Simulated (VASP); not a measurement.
# MgGaC4N4 (P-43m) in VASP: a series of runs, part 2 of 2

VASP 6.6.1. The steps go on from the part before.

### Step 3. Single point, PBE

This run uses another cell than the first one, of 21.96 Å³/atom.

Contents of INCAR:

```
PREC = Accurate
ENCUT = 600
EDIFF = 1E-6
ISMEAR = 0
SIGMA = 0.1
LREAL = F
LASPH = T
NELM = 120
ALGO = Normal
ISIF = 2
LWAVE = F
LCHARG = F
GGA = PE
NBANDS = 40
GGA_COMPAT = F
```

Contents of KPOINTS:

```
Automatic mesh
0
Gamma
  4 4 4
```

Contents of POSCAR:

```
MgGaC4N4
1.0
    6.0330575200      0.0000000000      0.0000000000
    0.0000000000      6.0330575200      0.0000000000
    0.0000000000      0.0000000000      6.0330575200
Mg Ga C N
1 1 4 4
Direct
    0.0000000000      0.0000000000      0.0000000000
    0.5000000000      0.5000000000      0.5000000000
    0.2068536058      0.2068536058      0.2068536058
    0.2068536058      0.7931463942      0.7931463942
    0.7931463942      0.2068536058      0.7931463942
    0.7931463942      0.7931463942      0.2068536058
    0.3195619084      0.3195619084      0.3195619084
    0.3195619084      0.6804380916      0.6804380916
    0.6804380916      0.3195619084      0.6804380916
    0.6804380916      0.6804380916      0.3195619084
```

Potentials or basis: VASP PAW PBE potentials, release 64 (Mg_sv, Ga_d, C, N).

Run with:

```sh
cat potpaw_PBE.64/Mg_sv/POTCAR potpaw_PBE.64/Ga_d/POTCAR potpaw_PBE.64/C/POTCAR potpaw_PBE.64/N/POTCAR > POTCAR
mpirun -np 1 vasp_std > vasp.out
```

OUTCAR:

```text
PREC = Accurate
   ENCUT = 600
   EDIFF = 1E-6
   ISMEAR = 0
   LREAL = F
   LASPH = T
   NELM = 120
   ISIF = 2
   GGA = PE

 ion  position               nearest neighbor table
   1  0.000  0.000  0.000-   3 2.16   4 2.16   5 2.16   6 2.16
   2  0.500  0.500  0.500-   7 1.89   8 1.89   9 1.89  10 1.89
   3  0.207  0.207  0.207-   7 1.18   1 2.16
   4  0.207  0.793  0.793-   8 1.18   1 2.16
   5  0.793  0.207  0.793-   9 1.18   1 2.16
   6  0.793  0.793  0.207-  10 1.18   1 2.16
   7  0.320  0.320  0.320-   3 1.18   2 1.89
   8  0.320  0.680  0.680-   4 1.18   2 1.89
   9  0.680  0.320  0.680-   5 1.18   2 1.89
  10  0.680  0.680  0.320-   6 1.18   2 1.89

  LATTYP: Found a simple cubic cell.
 ALAT       =     6.0330575200

  Lattice vectors:

 A1 = (   6.0330575200,   0.0000000000,   0.0000000000)
 A2 = (   0.0000000000,   6.0330575200,   0.0000000000)
 A3 = (   0.0000000000,   0.0000000000,   6.0330575200)

Analysis of symmetry for initial positions (statically):
=====================================================================
 Subroutine PRICEL returns:
 Original cell was already a primitive cell.

 Routine SETGRP: Setting up the symmetry group for a
 simple cubic supercell.

 Subroutine GETGRP returns: Found 24 space group operations
 (whereof 24 operations were pure point group operations)
 out of a pool of 48 trial point group operations.

The static configuration has the point symmetry T_d .

Analysis of symmetry for dynamics (positions and initial velocities):
=====================================================================
 Subroutine PRICEL returns:
 Original cell was already a primitive cell.

 Routine SETGRP: Setting up the symmetry group for a
 simple cubic supercell.

 Subroutine GETGRP returns: Found 24 space group operations
 (whereof 24 operations were pure point group operations)
 out of a pool of 48 trial point group operations.

The dynamic configuration has the point symmetry T_d .

 Subroutine INISYM returns: Found 24 space group operations
 (whereof 24 operations are pure point group operations),
 and found     1 'primitive' translations

----------------------------------------------------------------------------------------

                                     Primitive cell

  volume of cell :     219.5899

  direct lattice vectors                    reciprocal lattice vectors
     6.033057520  0.000000000  0.000000000     0.165753434  0.000000000  0.000000000
     0.000000000  6.033057520  0.000000000     0.000000000  0.165753434  0.000000000
     0.000000000  0.000000000  6.033057520     0.000000000  0.000000000  0.165753434

  length of vectors
     6.033057520  6.033057520  6.033057520     0.165753434  0.165753434  0.165753434

  position of ions in fractional coordinates (direct lattice)
     0.000000000  0.000000000  0.000000000
     0.500000000  0.500000000  0.500000000
     0.206853606  0.206853606  0.206853606
     0.206853606  0.793146394  0.793146394
     0.793146394  0.206853606  0.793146394
     0.793146394  0.793146394  0.206853606
     0.319561908  0.319561908  0.319561908
[... 50 lines left out ...]
  0.500000  0.500000  0.000000      3.000000
  0.250000  0.250000  0.250000      8.000000
  0.500000  0.250000  0.250000     12.000000
  0.500000  0.500000  0.250000      6.000000
  0.500000  0.500000  0.500000      1.000000
   k-points           NKPTS =     10   k-points in BZ     NKDIM =     10   number of bands    NBANDS=     40
   number of dos      NEDOS =    301   number of ions     NIONS =     10
   total plane-waves  NPLWV = 110592
   dimension x,y,z NGX =    48 NGY =   48 NGZ =   48
   dimension x,y,z NGXF=    96 NGYF=   96 NGZF=   96
   ions per type =               1   1   4   4
   NGX,Y,Z   is equivalent  to a cutoff of  13.23, 13.23, 13.23 a.u.
   NGXF,Y,Z  is equivalent  to a cutoff of  26.45, 26.45, 26.45 a.u.
 SYSTEM =  unknown system
   PREC   = accura    normal or accurate (medium, high low for compatibility)
   ISTART =      0    job   : 0-new  1-cont  2-samecut
   ICHARG =      2    charge: 1-file 2-atom 10-const
   ISPIN  =      1    spin polarized calculation?
   LNONCOLLINEAR =      F non collinear calculations
   LSORBIT =      F    spin-orbit coupling
   LASPH  =      T    aspherical Exc in radial PAW
   ENCUT  =  600.0 eV  44.10 Ry    6.64 a.u.  12.05 12.05 12.05*2*pi/ulx,y,z
   NELM   =    120;   NELMIN=  2; NELMDL= -5     # of ELM steps
   EDIFF  = 0.1E-05   stopping-criterion for ELM
   LREAL  =      F    real-space projection
   EDIFFG = 0.1E-04   stopping-criterion for IOM
   NSW    =      0    number of steps for IOM
   IBRION =     -1    ionic relax: 0-MD 1-quasi-New 2-CG
   NFREE  =      0    steps in history (QN), initial steepest desc. (CG)
   ISIF   =      2    stress and relaxation
   ISYM   =      2    0-nonsym 1-usesym 2-fastsym
   POTIM  = 0.5000    time-step for ionic-motion
   TEBEG  =    0.0;   TEEND  =   0.0 temperature during run
   PSTRESS=    0.0 pullay stress
   NELECT =      59.0000    total number of electrons
   NUPDOWN=      -1.0000    fix difference up-down
   EMIN   =  10.00;   EMAX   =-10.00  energy-range for DOS
   EFERMI =   0.00;   METHOD = LEGACY
   ISMEAR =     0;   SIGMA  =   0.10  broadening in eV -4-tet -1-fermi 0-gaus
   EFERMI_NEDOS =   21; number of points for ismear=-14 and -15
   IALGO  =     38    algorithm
   IMIX   =      4    mixing-type and parameters
     AMIX     =   0.40;   BMIX     =  1.00
     AMIX_MAG =   1.60;   BMIX_MAG =  1.00
  volume/ion in A,a.u.               =      21.96       148.19
  Fermi-wavevector in a.u.,A,eV,Ry     =   1.056383  1.996274 15.183352  1.115945
  Thomas-Fermi vector in A             =   2.191617
   LORBIT       =      0    0 simple, 1 ext, 2 COOP (PROOUT), +10 PAW based schemes
   GGA     = PE    functional components
   LHFCALC =     F    Hartree Fock is set to
   AEXX    =    0.0000 exact exchange contribution
   IVDW    =     0    specifies the selected vdW correction
   LEPSILON=     F    determine dielectric tensor
   LRPA    =     F    only Hartree local field effects (RPA)
 non-spin polarized calculation
 Gauss-broadening in eV      SIGMA  =   0.10
  energy-cutoff  :      600.00
  volume of cell :      219.59
 maximum number of plane-waves:      7400
   NGX = 25   NGY = 25   NGZ = 25

 number of electron      58.9999994 magnetization

 Free energy of the ion-electron system (eV)
  ---------------------------------------------------
  ext. energy  EPLUGINS =         0.00000000
  ---------------------------------------------------
  free energy    TOTEN  =       -71.10933381 eV

  energy without entropy =      -71.06077555  energy(sigma->0) =      -71.08505468

 E-fermi :   1.7864     XC(G=0):  -6.8401

 val. band max:        1.7321362263   @ k =   0.2500   0.2500   0.0000
 cond. band min:       1.7867571850   @ k =   0.2500   0.0000   0.0000
 fundamental gap:      0.0546209587
 Fermi energy:         1.7863963650

 k-point     1 :       0.0000    0.0000    0.0000
  band No.  band energies     occupation
      1     -75.1847      2.00000
      2     -41.9495      2.00000
      3     -41.9495      2.00000
      4     -41.9495      2.00000
      5     -19.1597      2.00000
      6     -19.0025      2.00000
[... 419 lines left out ...]
     39       5.4336      0.00000
     40       5.4336      0.00000

------------------------ aborting loop because EDIFF is reached ----------------------------------------

  FORCE on cell =-STRESS in cart. coord.  units (eV):
  Direction    XX          YY          ZZ          XY          YZ          ZX
  --------------------------------------------------------------------------------------
  -------------------------------------------------------------------------------------
  Total        0.5675728      0.5675728      0.5675728     -0.0000000     -0.0000000     -0.0000000
  in kB        4.1411388      4.1411388      4.1411388     -0.0000000     -0.0000000     -0.0000000
  external PRESSURE =       4.1411388 kB  Pullay stress =       0.0000000 kB

 VOLUME and BASIS-vectors are now :
 -----------------------------------------------------------------------------
  energy-cutoff  :      600.00
  volume of cell :      219.59
      direct lattice vectors                 reciprocal lattice vectors
     6.033057520  0.000000000  0.000000000     0.165753434  0.000000000  0.000000000
     0.000000000  6.033057520  0.000000000     0.000000000  0.165753434  0.000000000
     0.000000000  0.000000000  6.033057520     0.000000000  0.000000000  0.165753434

 POSITION                                       TOTAL-FORCE (eV/Angst)
 -----------------------------------------------------------------------------------
      0.00000      0.00000      0.00000         0.000000     -0.000000      0.000000
      3.01653      3.01653      3.01653         0.000000     -0.000000      0.000000
      1.24796      1.24796      1.24796        -0.173679     -0.173679     -0.173679
      1.24796      4.78510      4.78510        -0.173679      0.173679      0.173679
      4.78510      1.24796      4.78510         0.173679     -0.173679      0.173679
      4.78510      4.78510      1.24796         0.173679      0.173679     -0.173679
      1.92794      1.92794      1.92794         0.215819      0.215819      0.215819
      1.92794      4.10512      4.10512         0.215819     -0.215819     -0.215819
      4.10512      1.92794      4.10512        -0.215819      0.215819     -0.215819
      4.10512      4.10512      1.92794        -0.215819     -0.215819      0.215819
 -----------------------------------------------------------------------------------
    total drift:                               -0.000000     -0.000000      0.000000

  FREE ENERGIE OF THE ION-ELECTRON SYSTEM (eV)
  ---------------------------------------------------
  free  energy   TOTEN  =       -71.1093338067 eV

  energy  without entropy=      -71.0607755545  energy(sigma->0) =      -71.08505468
```

It took 83 s on 1 thread of Intel Xeon Platinum 8375C at 2.90GHz (Ice Lake), shared host; peak memory 0.38 GiB.

What came out:

| Property | Result |
| --- | --- |
| Free energy | -71.1093 eV |
| Pressure | 0.4 GPa |
| Largest force | 0.374 eV/Å |
| Band gap on the k mesh | zero (an odd number of electrons rules out a gap without spin polarisation) |

Forces on the atoms (eV/Å):
```
Mg   0.000  0.000  0.000
Ga   0.000  0.000  0.000
C   -0.174 -0.174 -0.174
C   -0.174  0.174  0.174
C    0.174 -0.174  0.174
C    0.174  0.174 -0.174
N    0.216  0.216  0.216
N    0.216 -0.216 -0.216
N   -0.216  0.216 -0.216
N   -0.216 -0.216  0.216
```

Levels at points of the mesh, in eV from the Fermi level:
| k point | band 27 | band 28 | band 29 | band 30 | band 31 | band 32 |
| --- | --- | --- | --- | --- | --- | --- |
| (0.00, 0.00, 0.00) | -6.40 | -6.40 | -6.40 | -0.11 | -0.11 | -0.11 |
| (0.50, 0.00, 0.00) | -6.60 | -6.20 | -6.20 | 0.17 | 0.17 | 0.24 |
| (0.50, 0.50, 0.00) | -6.53 | -6.20 | -6.20 | 0.14 | 0.39 | 0.49 |
| (0.50, 0.50, 0.50) | -6.50 | -6.50 | -6.50 | 0.25 | 0.25 | 0.25 |

Caveat: the cutoff is under 1.25 times the usual one of these potentials, so pressure, stress and relaxed cells hold a basis-set (Pulay) error.

### Step 4. Single point, PBE

This run uses another cell than the first one, of 20.85 Å³/atom.

Contents of INCAR:

```
SYSTEM = MgGaC4N4
  ALGO = Normal
  EDIFF = 1E-6
  ENCUT = 600
  GGA = PE
  GGA_COMPAT = .FALSE.
  ISIF = 2
  ISMEAR = 0
  LASPH = .TRUE.
  LCHARG = .FALSE.
  LREAL = .FALSE.
  LWAVE = .FALSE.
  NBANDS = 40
  NELM = 120
  PREC = Accurate
  SIGMA = 0.1
```

Contents of KPOINTS:

```
k-points
0
G
  4 4 4
  0 0 0
```

Contents of POSCAR:

```
MgGaC4N4
1.0
    5.9293872600      0.0000000000      0.0000000000
    0.0000000000      5.9293872600      0.0000000000
    0.0000000000      0.0000000000      5.9293872600
Mg Ga C N
1 1 4 4
Direct
    0.0000000000      0.0000000000      0.0000000000
    0.5000000000      0.5000000000      0.5000000000
    0.1927945500      0.1927945500      0.1927945500
    0.1927945500      0.8072054500      0.8072054500
    0.8072054500      0.1927945500      0.8072054500
    0.8072054500      0.8072054500      0.1927945500
    0.3067186000      0.3067186000      0.3067186000
    0.3067186000      0.6932814000      0.6932814000
    0.6932814000      0.3067186000      0.6932814000
    0.6932814000      0.6932814000      0.3067186000
```

Run with:

```sh
cat potpaw_PBE.64/Mg_sv/POTCAR potpaw_PBE.64/Ga_d/POTCAR potpaw_PBE.64/C/POTCAR potpaw_PBE.64/N/POTCAR > POTCAR
mpirun -np 1 vasp_std > vasp.out
```

It took 65 s on 1 thread of Intel Xeon 6975P-C (Granite Rapids), shared host; peak memory 0.37 GiB.

Results (log left out):

| Property | Result |
| --- | --- |
| Free energy | -70.0561 eV |
| Pressure | 2.8 GPa |
| Largest force | 2.650 eV/Å |
| Band gap on the k mesh | zero (an odd number of electrons rules out a gap without spin polarisation) |

Forces on the atoms (eV/Å):
```
Mg   0.000  0.000  0.000
Ga   0.000  0.000  0.000
C    0.525  0.525  0.525
C    0.525 -0.525 -0.525
C   -0.525  0.525 -0.525
C   -0.525 -0.525  0.525
N    1.530  1.530  1.530
N    1.530 -1.530 -1.530
N   -1.530  1.530 -1.530
N   -1.530 -1.530  1.530
```

Levels at points of the mesh, in eV from the Fermi level:
| k point | band 27 | band 28 | band 29 | band 30 | band 31 | band 32 |
| --- | --- | --- | --- | --- | --- | --- |
| (0.00, 0.00, 0.00) | -6.39 | -6.39 | -6.39 | -0.15 | -0.15 | -0.15 |
| (0.50, 0.00, 0.00) | -6.47 | -6.11 | -6.11 | 0.17 | 0.17 | 0.27 |
| (0.50, 0.50, 0.00) | -6.53 | -6.10 | -6.10 | 0.18 | 0.34 | 0.61 |
| (0.50, 0.50, 0.50) | -6.43 | -6.43 | -6.43 | 0.37 | 0.37 | 0.37 |

Caveat: the cutoff is under 1.25 times the usual one of these potentials, so pressure, stress and relaxed cells hold a basis-set (Pulay) error; forces of over 1 eV/Å act on the atoms, so gaps and moduli don't describe the material at rest.

### Step 5. Single point, PBE

This run uses another cell than the first one, of 20.85 Å³/atom.

INCAR: that of step 4 with these lines changed.

```diff
@@ -3,3 +3,3 @@
   EDIFF = 1E-6
-  ENCUT = 600
+  ENCUT = 750
   GGA = PE
```

KPOINTS is that of step 4.

POSCAR is that of step 4.

Run with:

```sh
cat potpaw_PBE.64/Mg_sv/POTCAR potpaw_PBE.64/Ga_d/POTCAR potpaw_PBE.64/C/POTCAR potpaw_PBE.64/N/POTCAR > POTCAR
mpirun -np 1 vasp_std > vasp.out
```

Wall time 3 min (1 thread of Intel Xeon Platinum 8259CL at 2.50GHz (Skylake/Cascade Lake), shared host); peak memory 0.47 GiB.

It converged, with:

```yaml
Free_energy: -70.0706 eV
Pressure: 2.8 GPa
Largest_force: 2.651 eV/Å
Band_gap_on_the_k_mesh: zero (an odd number of electrons rules out a gap without spin polarisation)
```

Forces in eV/Å, atoms in the order of the input:
```
Mg   0.000  0.000  0.000
Ga   0.000  0.000  0.000
C    0.518  0.518  0.518
C    0.518 -0.518 -0.518
C   -0.518  0.518 -0.518
C   -0.518 -0.518  0.518
N    1.530  1.530  1.530
N    1.530 -1.530 -1.530
N   -1.530  1.530 -1.530
N   -1.530 -1.530  1.530
```

Levels at points of the mesh, in eV from the Fermi level:
```csv
k point,band 27,band 28,band 29,band 30,band 31,band 32
"(0.00, 0.00, 0.00)",-6.39,-6.39,-6.39,-0.15,-0.15,-0.15
"(0.50, 0.00, 0.00)",-6.47,-6.11,-6.11,0.17,0.17,0.27
"(0.50, 0.50, 0.00)",-6.54,-6.10,-6.10,0.18,0.34,0.61
"(0.50, 0.50, 0.50)",-6.43,-6.43,-6.43,0.37,0.37,0.37
```

Caveat: forces of over 1 eV/Å act on the atoms, so gaps and moduli don't describe the material at rest.

### Step 6. The runs side by side

| cell | k mesh | cutoff (eV) | mended | gap on the mesh (eV) | pressure (GPa) | largest force (eV/Å) |
| --- | --- | --- | --- | --- | --- | --- |
| a = 6.044 Å, 10 atoms, atomic positions A | 6 × 6 × 6 | 600 | - | none | 0.2 | 0.34 |
| a = 6.033 Å, 10 atoms, atomic positions A | 4 × 4 × 4 | 600 | - | none | 0.4 | 0.37 |
| a = 5.929 Å, 10 atoms, atomic positions B | 4 × 4 × 4 | 600 | - | none | 2.8 | 2.65 |
| a = 5.929 Å, 10 atoms, atomic positions B | 4 × 4 × 4 | 750 | yes | none | 2.8 | 2.65 |

Alike in all rows: task single point; level PBE; potentials or basis VASP PAW PBE potentials, release 64 (Mg_sv, Ga_d, C, N); no spin polarisation; smearing gaussian 0.1 eV.

Caveats: the cutoff is under 1.25 times the usual one of these potentials, so pressure, stress and relaxed cells hold a basis-set (Pulay) error (at least some runs); forces of over 1 eV/Å act on the atoms, so gaps and moduli don't describe the material at rest (at least some runs).

Absolute energies hang on the potentials; compare differences alone.

The «fundamental gap» in VASP's log is the distance between the sampled levels on either side of the Fermi energy, which even a metal has on a finite mesh.

Refining the calculation:

A setting needs another look in some of the VASP runs behind these results. With these potentials the plane-wave cutoff is too low for an accurate stress. An incomplete basis shows most in the stress, where it acts as a false pressure (Pulay stress), and so also in a relaxed cell. The usual choice for stresses is about 1.3 times the largest ENMAX.

Each run in the table below was done again with the change shown and all else as before. No other runs are compared here.

| run | change | quantity | first run | second run |
| --- | --- | --- | --- | --- |
| step 4: MgGaC4N4, PBE, 4×4×4 mesh, Mg_sv Ga_d, input cell of 20.85 Å³ per atom | ENCUT 600 → 650 | pressure (GPa) | 2.78 | 2.72 |
| MgGaC4N4, PBE, 6×6×6 mesh, Mg_sv Ga_d, input cell of 22.07 Å³ per atom; its input isn't in this part, but step 6 uses its results | ENCUT 600 → 650 | pressure (GPa) | 0.19 | 0.13 |
| step 3: MgGaC4N4, PBE, 4×4×4 mesh, Mg_sv Ga_d, input cell of 21.96 Å³ per atom | ENCUT 600 → 650 | pressure (GPa) | 0.41 | 0.36 |

The changes in the table are small in absolute terms, which could only be known by checking.

All runs used VASP 6.6.1, the later ones in a build with local bug fixes that don't change this comparison. The second runs took 91 s to 278 s each on one core of an Intel Xeon, on a shared host.
